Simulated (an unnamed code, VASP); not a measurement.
# CuI (Marshite): VASP beside the unnamed code, part 2 of 3

Aim: how closely do two programs agree when they are given the same cell, functional and k mesh? The cell is taken from a series of VASP runs on this material, whose earlier steps may have relaxed, scaled or displaced it; both programs get it as it stands.

VASP 6.6.1 and the unnamed code.

So far: Set-up; the unnamed code: zone-centre phonons, PBEsol.

## Step 3: VASP: zone-centre phonons, PBEsol

Level of this step: PBEsol; plane waves and PAW (I, Cu) (VASP).

The same cell, functional and mesh now go to VASP, with its own data sets and cutoff.

Lines of VASP's logs that name or quote its potential files are left out.

File INCAR:

```
SYSTEM = CuI
PREC = Accurate
ENCUT = 450
EDIFF = 1E-08
NELM = 100
ISMEAR = 0
SIGMA = 0.03
LREAL = .FALSE.
ALGO = Normal
GGA = PS
NBANDS = 15
LORBIT = 11
LWAVE = .FALSE.
LCHARG = .FALSE.
KPAR = 2
IBRION = 8
LEPSILON = .TRUE.
ISIF = 2
```

File POSCAR:

```
CuI
1.0
    0.0000000000      2.9696023530      2.9696023530
    2.9696023530      0.0000000000      2.9696023530
    2.9696023530      2.9696023530      0.0000000000
I Cu
1 1
Direct
    0.0000000000      0.0000000000      0.0000000000
    0.7500000000      0.7500000000      0.7500000000
```

File KPOINTS:

```
Automatic mesh
0
Gamma
6 6 6
0 0 0
```

PAW data sets: I and Cu (PBE family, release 64).

Started as:

```bash
mpirun -np 2 vasp_std
```

Numbers of over 12 decimals in the logs are rounded to 6 here.

The log of the run:

```text
[banner, memory and clock lines left out]
running    2 mpi-ranks, on    1 nodes
 distrk:  each k-point on    1 cores,    2 groups
 distr:  one band on    1 cores,    1 groups

 POSCAR found type information on POSCAR I Cu
 POSCAR found :  2 types and       2 ions
|                                                                             |
|               ----> ADVICE to this user running VASP <----                  |
|                                                                             |
|     You enforced a specific xc type in the INCAR file but a different       |
|     [... a line on the potential file left out ...]
|     I HOPE YOU KNOW WHAT YOU ARE DOING!                                     |
|                                                                             |

 LDA part: xc-table for (Slater+PW92), standard interpolation
 POSCAR, INCAR and KPOINTS ok, starting setup
 FFT: planning ... GRIDC
 FFT: planning ... GRID_SOFT
 FFT: planning ... GRID
 WAVECAR not read
 entering main loop
       N       E                     dE             d eps       ncg     rms          rms(c)
DAV:   1     0.863821766200E+02    0.86382E+02   -0.69525E+03   480   0.114E+03
DAV:   2    -0.129016752935E+01   -0.87672E+02   -0.80029E+02   487   0.227E+02
DAV:   3    -0.651098979384E+01   -0.52208E+01   -0.51534E+01   627   0.598E+01
[... 14 lines left out ...]
DAV:  18    -0.631559754539E+01   -0.39116E-07   -0.17836E-08   431   0.104E-03    0.134E-03
DAV:  19    -0.631559755956E+01   -0.14167E-07   -0.38960E-09   303   0.156E-03    0.927E-04
DAV:  20    -0.631559756291E+01   -0.33576E-08   -0.17992E-09   282   0.363E-04
   1 F= -.63155976E+01 E0= -.63155976E+01  d E =-.521567E-15
 Linear response reoptimize wavefunctions to high precision
DAV:   1    -0.631559755777E+01    0.51427E-08   -0.10847E-09   464   0.505E-04
DAV:   2    -0.631559755779E+01   -0.20464E-10   -0.22487E-10   303   0.128E-04
 Linear response G [H, r] |phi>, progress :
  Direction:   1
       N       E                     dE             d eps       ncg     rms
RMM:   1    -0.638109738734E+02   -0.63811E+02    0.74090E+01   725   0.194E+02
RMM:   2    -0.628567426933E+02    0.95423E+00   -0.10609E+01   732   0.489E+01
RMM:   3    -0.650315518626E+02   -0.21748E+01   -0.75997E+00   831   0.181E+01
[... 13 lines left out ...]
RMM:  17    -0.652146152830E+02   -0.18649E-07    0.32052E-07   400   0.552E-05
RMM:  18    -0.652146152608E+02    0.22182E-07    0.54322E-07   385   0.536E-05
RMM:  19    -0.652146152909E+02   -0.30138E-07    0.24039E-07   348   0.552E-05
 Linear response G [H, r] |phi>, progress :
  Direction:   2
[...]
RMM:   9    -0.116275652344E+01   -0.69950E-07   -0.34444E-07   771   0.238E-03
RMM:  10    -0.116275652491E+01   -0.14750E-08   -0.26117E-08   713   0.849E-04
 change of polarisation eV/A/(eV/A) component  2 :     0.893     2.326    -0.336
 dielectric tensor                  component  2 :     3.084     9.035    -1.160
 Linear response to external field (no local field effect), progress :
  Direction:   3
[...]
RMM:   3    -0.955751017763E+00    0.18867E-01    0.15485E-02  2165   0.150E+00    0.792E-01
RMM:   4    -0.980566730713E+00   -0.24816E-01   -0.34032E-02  2248   0.131E+00    0.160E-01
RMM:   5    -0.988862152512E+00   -0.82954E-02   -0.49423E-03  2307   0.446E-01    0.513E-02
RMM:   6    -0.993004408332E+00   -0.41423E-02   -0.47642E-04  2271   0.166E-01    0.219E-02
RMM:   7    -0.993099723657E+00   -0.95315E-04   -0.85122E-05  2182   0.728E-02    0.174E-02
RMM:   8    -0.993227202406E+00   -0.12748E-03   -0.40698E-06  2188   0.362E-02    0.811E-03
RMM:   9    -0.993462683972E+00   -0.23548E-03   -0.26260E-06  2427   0.149E-02    0.249E-03
RMM:  10    -0.993452953548E+00    0.97304E-05   -0.10651E-06  2359   0.496E-03    0.731E-04
RMM:  11    -0.993458108781E+00   -0.51552E-05    0.18997E-06  2313   0.214E-03    0.371E-04
RMM:  12    -0.993460445607E+00   -0.23368E-05   -0.24877E-07  2496   0.804E-04    0.151E-04
RMM:  13    -0.993461294760E+00   -0.84915E-06    0.11706E-07  2379   0.340E-04    0.261E-05
RMM:  14    -0.993461058124E+00    0.23664E-06    0.33548E-08  2070   0.122E-04    0.265E-05
RMM:  15    -0.993461195474E+00   -0.13735E-06    0.27839E-08  1386   0.550E-05    0.419E-06
 change of polarisation eV/A/(eV/A) component  2 :     0.469     1.885     0.136
 dielectric tensor                  component  2 :     1.621     7.513     0.470
 Linear response to external field, progress :
  Direction:   3
       N       E                     dE             d eps       ncg     rms          rms(c)
RMM:   1    -0.509622888956E+00   -0.50962E+00   -0.23072E-01  1990   0.180E+01
RMM:   2    -0.974581500700E+00   -0.46496E+00    0.53076E-02  2175   0.252E+00    0.133E+00
RMM:   3    -0.955735542376E+00    0.18846E-01    0.15474E-02  2164   0.150E+00    0.793E-01
[... 3 lines left out ...]
RMM:   7    -0.993097066733E+00   -0.99069E-04   -0.64949E-05  2179   0.735E-02    0.176E-02
RMM:   8    -0.993225597260E+00   -0.12853E-03   -0.12599E-05  2202   0.362E-02    0.802E-03
RMM:   9    -0.993463280078E+00   -0.23768E-03   -0.47356E-06  2417   0.146E-02    0.247E-03
RMM:  10    -0.993451591463E+00    0.11689E-04    0.32032E-07  2368   0.490E-03    0.738E-04
RMM:  11    -0.993458166656E+00   -0.65752E-05    0.29201E-06  2286   0.215E-03    0.392E-04
RMM:  12    -0.993460717835E+00   -0.25512E-05   -0.42446E-07  2479   0.803E-04    0.129E-04
RMM:  13    -0.993461063085E+00   -0.34525E-06    0.33771E-07  2343   0.312E-04    0.299E-05
RMM:  14    -0.993461017372E+00    0.45713E-07   -0.50749E-08  2061   0.114E-04    0.225E-05
RMM:  15    -0.993461104913E+00   -0.87541E-07    0.49410E-08  1353   0.542E-05    0.405E-06
 change of polarisation eV/A/(eV/A) component  3 :     0.355     0.281     1.885
 dielectric tensor                  component  3 :     1.227     0.971     7.513
 Linear response DOF=           2
 Linear response progress:
  Degree of freedom:   1/  2
       N       E                     dE             d eps       ncg     rms          rms(c)
RMM:   1    -0.758069839790E-01   -0.75807E-01    0.92109E-02  3059   0.225E+00
RMM:   2    -0.768083706340E-01   -0.10014E-02   -0.64499E-03  2132   0.933E-01    0.106E-01
RMM:   3    -0.774868127818E-01   -0.67844E-03   -0.24404E-03  2386   0.329E-01    0.451E-02
RMM:   4    -0.775517466324E-01   -0.64934E-04   -0.22159E-04  2437   0.998E-02    0.443E-02
RMM:   5    -0.776122575189E-01   -0.60511E-04   -0.29346E-05  2357   0.376E-02    0.314E-03
RMM:   6    -0.776001054908E-01    0.12152E-04   -0.30023E-06  2361   0.113E-02    0.163E-03
RMM:   7    -0.775872018449E-01    0.12904E-04   -0.11917E-07  2267   0.502E-03    0.846E-04
RMM:   8    -0.775841437805E-01    0.30581E-05   -0.17350E-07  2240   0.277E-03    0.773E-04
RMM:   9    -0.775834328005E-01    0.71098E-06   -0.52476E-08  2505   0.109E-03    0.567E-04
RMM:  10    -0.775837933490E-01   -0.36055E-06   -0.13774E-08  2442   0.350E-04    0.316E-04
RMM:  11    -0.775837162671E-01    0.77082E-07   -0.24918E-08  2410   0.160E-04    0.913E-05
RMM:  12    -0.775835323924E-01    0.18387E-06    0.45158E-09  2259   0.691E-05    0.576E-05
RMM:  13    -0.775835104183E-01    0.21974E-07    0.30254E-09  2501   0.298E-05    0.392E-06
RMM:  14    -0.775834809653E-01    0.29453E-07    0.20725E-10  2459   0.120E-05    0.448E-06
RMM:  15    -0.775834777295E-01    0.32358E-08    0.10689E-10  2457   0.429E-06    0.325E-06
 first order change of Fermi-energy   0.45312E-03
 force on displaced ion       1 direction 1 :  -3.292  -0.000  -0.000
 Born effective charge ion    1 direction 1 :  -1.176   0.000   0.000
 Linear response progress:
  Degree of freedom:   2/  2
       N       E                     dE             d eps       ncg     rms          rms(c)
RMM:   1    -0.246409365675E+00   -0.24641E+00   -0.12347E-01  1971   0.482E+00
RMM:   2    -0.246356187602E+00    0.53178E-04   -0.81857E-03  1924   0.101E+00    0.784E-02
RMM:   3    -0.246651528802E+00   -0.29534E-03   -0.87600E-04  2156   0.234E-01    0.490E-02
RMM:   4    -0.246979038880E+00   -0.32751E-03   -0.94997E-05  2263   0.771E-02    0.675E-03
RMM:   5    -0.246950131282E+00    0.28908E-04   -0.57626E-06  2280   0.179E-02    0.351E-03
RMM:   6    -0.246949012468E+00    0.11188E-05   -0.51208E-07  2352   0.675E-03    0.168E-03
RMM:   7    -0.246954375623E+00   -0.53632E-05   -0.14024E-07  2330   0.270E-03    0.710E-04
RMM:   8    -0.246952486485E+00    0.18891E-05   -0.17623E-08  2345   0.847E-04    0.277E-04
RMM:   9    -0.246952019928E+00    0.46656E-06   -0.13262E-09  2308   0.298E-04    0.136E-04
RMM:  10    -0.246951784167E+00    0.23576E-06   -0.13070E-09  2323   0.125E-04    0.282E-05
RMM:  11    -0.246951984296E+00   -0.20013E-06   -0.58422E-12  2258   0.489E-05    0.188E-05
RMM:  12    -0.246951997295E+00   -0.12998E-07    0.67279E-11  2392   0.196E-05    0.863E-06
RMM:  13    -0.246952009828E+00   -0.12533E-07    0.19536E-11  2383   0.781E-06    0.229E-06
RMM:  14    -0.246952013358E+00   -0.35298E-08    0.30462E-12  2241   0.279E-06    0.403E-07
 first order change of Fermi-energy  -0.55296E-04
 force on displaced ion       2 direction 1 :  -3.304  -0.000  -0.000
 Born effective charge ion    2 direction 1 :   1.071   0.000   0.000
 Born effective charges drift removed
 Linear response finished
```

OUTCAR, selected parts (step 3):

```text
ion  position               nearest neighbor table
   1  0.000  0.000  0.000-   2 2.57   2 2.57   2 2.57   2 2.57
   2  0.750  0.750  0.750-   1 2.57   1 2.57   1 2.57   1 2.57

  LATTYP: Found a face centered cubic cell.
 ALAT       =     5.9392047060

 Subroutine GETGRP returns: Found 24 space group operations
 (whereof 24 operations were pure point group operations)

The static configuration has the point symmetry T_d .

 Found     16 irreducible k-points:

   k-points           NKPTS =     16   k-points in BZ     NKDIM =     16   number of bands    NBANDS=     15

   dimension x,y,z NGX =    30 NGY =   30 NGZ =   30
   dimension x,y,z NGXF=    60 NGYF=   60 NGZF=   60

   ENCUT  =  450.0 eV  33.07 Ry    5.75 a.u.   7.26  7.26  7.26*2*pi/ulx,y,z

   NELECT =      18.0000    total number of electrons

 k-points in reciprocal lattice and weights: Automatic mesh
   0.00000000  0.00000000  0.00000000       0.005
   0.16666667  0.00000000  0.00000000       0.037
   0.33333333  0.00000000  0.00000000       0.037
   0.50000000  0.00000000  0.00000000       0.019
   0.16666667  0.16666667  0.00000000       0.028
   0.33333333  0.16666667  0.00000000       0.111
   0.50000000  0.16666667  0.00000000       0.111
  -0.33333333  0.16666667  0.00000000       0.111
  -0.16666667  0.16666667  0.00000000       0.056
[...]
-0.33333333  0.33333333  0.16666667       0.111
  -0.33333333  0.50000000  0.16666667       0.056

 average (electrostatic) potential at core
       1 -91.7042       2 -65.3028

  Total        0.0003476      0.0003476      0.0003476      0.0000000     -0.0000000     -0.0000000
  in kB        0.0106328      0.0106328      0.0106328      0.0000000     -0.0000000     -0.0000000
  external PRESSURE =       0.0106328 kB  Pullay stress =       0.0000000 kB

  energy-cutoff  :      450.00
  volume of cell :       52.38
      direct lattice vectors                 reciprocal lattice vectors
     0.000000000  2.969602353  2.969602353    -0.168372711  0.168372711  0.168372711
     2.969602353  0.000000000  2.969602353     0.168372711 -0.168372711  0.168372711
     2.969602353  2.969602353  0.000000000     0.168372711  0.168372711 -0.168372711

 POSITION                                       TOTAL-FORCE (eV/Angst)
 -----------------------------------------------------------------------------------
      0.00000      0.00000      0.00000        -0.000000     -0.000000     -0.000000
      4.45440      4.45440      4.45440         0.000000      0.000000      0.000000
 -----------------------------------------------------------------------------------
    total drift:                               -0.000001     -0.000001     -0.000001

 MACROSCOPIC STATIC DIELECTRIC TENSOR (including local field effects in DFT)
 ------------------------------------------------------
           7.512876    -0.000000     0.000000
           0.000000     7.512876     0.000000
          -0.000000     0.000000     7.512876
 ------------------------------------------------------

 PIEZOELECTRIC TENSOR (including local field effects)  for field in x, y, z        (C/m^2)
          XX          YY          ZZ          XY          YZ          ZX
  --------------------------------------------------------------------------------
  x    -0.00000    -0.00000    -0.00000     0.00000    -0.35127     0.00000
  y    -0.00000    -0.00000    -0.00000     0.00000     0.00000    -0.35127
  z    -0.00000    -0.00000    -0.00000    -0.35127     0.00000     0.00000

 BORN EFFECTIVE CHARGES (including local field effects) (in |e|, cummulative output)
 ---------------------------------------------------------------------------------
 ion    1
    1    -1.12431     0.00000     0.00000
    2     0.00000    -1.12431    -0.00000
    3     0.00000     0.00000    -1.12431
 ion    2
    1     1.12431    -0.00000    -0.00000
    2    -0.00000     1.12431     0.00000
    3    -0.00000    -0.00000     1.12431

 Eigenvectors and eigenvalues of the dynamical matrix
 ----------------------------------------------------

   1 f  =    4.364287 THz    27.421622 2PiTHz  145.576932 cm-1    18.049231 meV
             X         Y         Z           dx          dy          dz
      0.000000  0.000000  0.000000    -0.576946    0.000000    0.000000
      4.454404  4.454404  4.454404     0.816782    0.000000    0.000000

   2 f  =    4.364287 THz    27.421622 2PiTHz  145.576932 cm-1    18.049231 meV
             X         Y         Z           dx          dy          dz
      0.000000  0.000000  0.000000     0.000000    0.576946    0.000000
      4.454404  4.454404  4.454404     0.000000   -0.816782    0.000000

   3 f  =    4.364287 THz    27.421622 2PiTHz  145.576932 cm-1    18.049231 meV
             X         Y         Z           dx          dy          dz
      0.000000  0.000000  0.000000     0.000000    0.000000   -0.576946
      4.454404  4.454404  4.454404     0.000000    0.000000    0.816782

   4 f/i=    0.003685 THz     0.023152 2PiTHz    0.122913 cm-1     0.015239 meV
             X         Y         Z           dx          dy          dz
      0.000000  0.000000  0.000000     0.000000   -0.816782    0.000000
      4.454404  4.454404  4.454404     0.000000   -0.576946    0.000000

   5 f/i=    0.003685 THz     0.023152 2PiTHz    0.122913 cm-1     0.015239 meV
             X         Y         Z           dx          dy          dz
      0.000000  0.000000  0.000000     0.000000    0.000000    0.816782
      4.454404  4.454404  4.454404     0.000000    0.000000    0.576946

   6 f/i=    0.003685 THz     0.023152 2PiTHz    0.122913 cm-1     0.015239 meV
             X         Y         Z           dx          dy          dz
      0.000000  0.000000  0.000000    -0.816782    0.000000    0.000000
      4.454404  4.454404  4.454404    -0.576946    0.000000    0.000000

 MACROSCOPIC STATIC DIELECTRIC TENSOR IONIC CONTRIBUTION
 ------------------------------------------------------
           1.324236     0.000000     0.000000
           0.000000     1.324236    -0.000000
           0.000000    -0.000000     1.324236
 ------------------------------------------------------

 ELASTIC MODULI CONTR FROM IONIC RELAXATION (kBar)
 Direction    XX          YY          ZZ          XY          YZ          ZX
 --------------------------------------------------------------------------------
 XX          -0.0000      0.0000      0.0000     -0.0000      0.0000      0.0000
 YY           0.0000     -0.0000      0.0000     -0.0000     -0.0000     -0.0000
 ZZ           0.0000      0.0000     -0.0000      0.0000     -0.0000      0.0000
 XY          -0.0000     -0.0000      0.0000   -181.1216     -0.0000      0.0000
 YZ           0.0000     -0.0000     -0.0000     -0.0000   -181.1216     -0.0000
 ZX           0.0000     -0.0000      0.0000      0.0000     -0.0000   -181.1216
 --------------------------------------------------------------------------------

 PIEZOELECTRIC TENSOR IONIC CONTR  for field in x, y, z        (C/m^2)
          XX          YY          ZZ          XY          YZ          ZX
  --------------------------------------------------------------------------------
  x    -0.00000     0.00000     0.00000     0.00000     0.46083     0.00000
  y    -0.00000     0.00000    -0.00000    -0.00000     0.00000     0.46083
  z     0.00000     0.00000    -0.00000     0.46083     0.00000    -0.00000
```

The dielectric response converges more slowly with the mesh than energies do, so tensor and charges may still move on a finer one.

## Step 4: Side by side

Known differences besides the potentials themselves: the data sets hold 36 valence electrons in the unnamed code (default PAW (the set named soft_2) files) and 18 in VASP; the cutoff is 420 eV in the unnamed code and 450 eV in VASP; the unnamed code makes its cores anew for this functional, VASP keeps those of its PBE data sets; VASP leaves aspherical gradient terms in its spheres out (LASPH is not set), the unnamed code keeps them. Total energies have different zeros and are not compared.

Both answers:

```csv
quantity,unnamed code,VASP,difference
ε∞ xx,6.70,7.51,-10.81 %
ε∞ yy,6.70,7.51,-10.81 %
ε∞ zz,6.70,7.51,-10.81 %
Born charge of I1 (mean of the diagonal) (e),-1.00,-1.12,+0.12
Born charge of Cu2 (mean of the diagonal) (e),1.00,1.12,-0.12
optical mode 1 to 3 (cm⁻¹),144.4,145.6,-0.78 %
```

Modes are paired by rising frequency and degeneracy, not by their patterns, so a pair may still set unlike modes beside each other.

## Step 5: Other set-ups

Further runs change the set-up of one program: the unnamed code's method, potentials or start, or VASP's data sets, cutoff or form of LDA. The table gives the unnamed code less VASP for each quantity, since a change that brings one quantity closer may part another.

```csv
run,ε∞ xx (%),ε∞ yy (%),ε∞ zz (%),optical mode 1 to 3 (%),Born charge of I1 (mean of the diagonal) (e),Born charge of Cu2 (mean of the diagonal) (e)
as above,-11,-11,-11,-0.78,0.12,-0.12
cores kept as stored,-11,-11,-11,-0.66,0.12,-0.12
The unnamed code's larger PAW set (cutoff 1050 eV),-11,-11,-11,-0.82,0.12,-0.12
norm-conserving potentials (cutoff 1252 eV),-9.9,-9.9,-9.9,-1.1,0.12,-0.12
```

Wall times of the further runs, in the table's order: the unnamed code 11 s, the unnamed code 36 s and the unnamed code 27 s, on 4 threads of Intel Xeon Platinum 8375C at 2.90GHz (Ice Lake), shared host.

## A fault in the set-up: LASPH was left off and too coarse a k mesh for the dielectric tensor

The input of VASP's phonon run in step 3 doesn't set LASPH, which is off by default. Inside the PAW spheres, exchange and correlation then miss part of what the density's non-spherical shape contributes. That usually matters most for d and f shells, such as those of Cu, and VASP doesn't warn of it.

The dielectric tensor of the same run comes from a 6×6×6 mesh. It converges far more slowly with the k mesh than the energy does, because the transitions with the least energy weigh most and often lie in a small part of the zone. VASP doesn't warn of that, so only denser meshes can show it.

The rerun turns LASPH on and has a denser mesh (without the modes, to save time). Changes to INCAR:

```diff
-IBRION = 8
+LASPH = .TRUE.
```

KPOINTS:

```
Automatic mesh
0
Gamma
18 18 18
0 0 0
```

VASP rounds the bands to 16 for these ranks. The runs of the test:

| run | LASPH | k mesh | ε∞ xx | Born charge xx of the first I (e) | Born charge xx of the first Cu (e) |
| --- | --- | --- | --- | --- | --- |
| first run | off | 6×6×6 | 7.513 | -1.124 | 1.124 |
| the same again | off | 6×6×6 | 7.513 | -1.124 | 1.124 |
| test | on | 9×9×9 | 6.790 | -1.021 | 1.021 |
| test | on | 12×12×12 | 6.675 | -1.009 | 1.009 |
| rerun | on | 18×18×18 | 6.646 | -1.007 | 1.007 |

The last step of the series changes these results by at most 0.029 in ε∞ and 0.003 e, which is about how well the rerun is converged in these settings. The first run was on 2 MPI ranks of AMD EPYC 7R43 (Zen 3), shared host. The new runs used another build of VASP 6.6.1, on 16 MPI ranks of AMD EPYC (Zen 3) in a virtual machine, shared host.

ε∞ xx goes from 7.513 to 6.646 (-11.5 %), the Born charge xx of the first I goes from -1.124 to -1.007 e (-10.4 %) and the Born charge xx of the first Cu goes from 1.124 to 1.007 e (-10.4 %). These values supersede the first ones. Other numbers and conclusions above still rest on the first settings, and may be off too.

Beside the unnamed code, whose run is unchanged and keeps its own mesh (differences are the unnamed code less VASP):

| quantity | unnamed code | VASP, first | VASP, rerun | difference, first | difference, rerun |
| --- | --- | --- | --- | --- | --- |
| ε∞ xx, the unnamed code on PAW | 6.701 | 7.513 | 6.646 | -0.812 | +0.055 |
| mean Born charge of the first I (e), the unnamed code on PAW | -1.004 | -1.124 | -1.007 | +0.121 | +0.003 |
| mean Born charge of the first Cu (e), the unnamed code on PAW | 1.004 | 1.124 | 1.007 | -0.121 | -0.003 |
| ε∞ xx, the unnamed code on PAW accurate | 6.705 | 7.513 | 6.646 | -0.808 | +0.059 |
| mean Born charge of the first I (e), the unnamed code on PAW accurate | -1.005 | -1.124 | -1.007 | +0.119 | +0.002 |
| mean Born charge of the first Cu (e), the unnamed code on PAW accurate | 1.005 | 1.124 | 1.007 | -0.119 | -0.002 |

The rerun lies closer to the unnamed code in every row, so VASP's set-up was at least part of the first difference there.

(Part 2 of 3 ends here.)

[Lines on the potential files, build, host, timing and source positions are cut from VASP's logs without a mark.]

[Logs are printed without paths, hosts, clocks, repeated set-up lines and the standing remarks that a program may print on its own settings, such as how far it seeks lower states.]

[Hosts, paths, dates, database ids (printed as entryN), source tags and the programs' standing remarks are cut or masked in the printed files.]
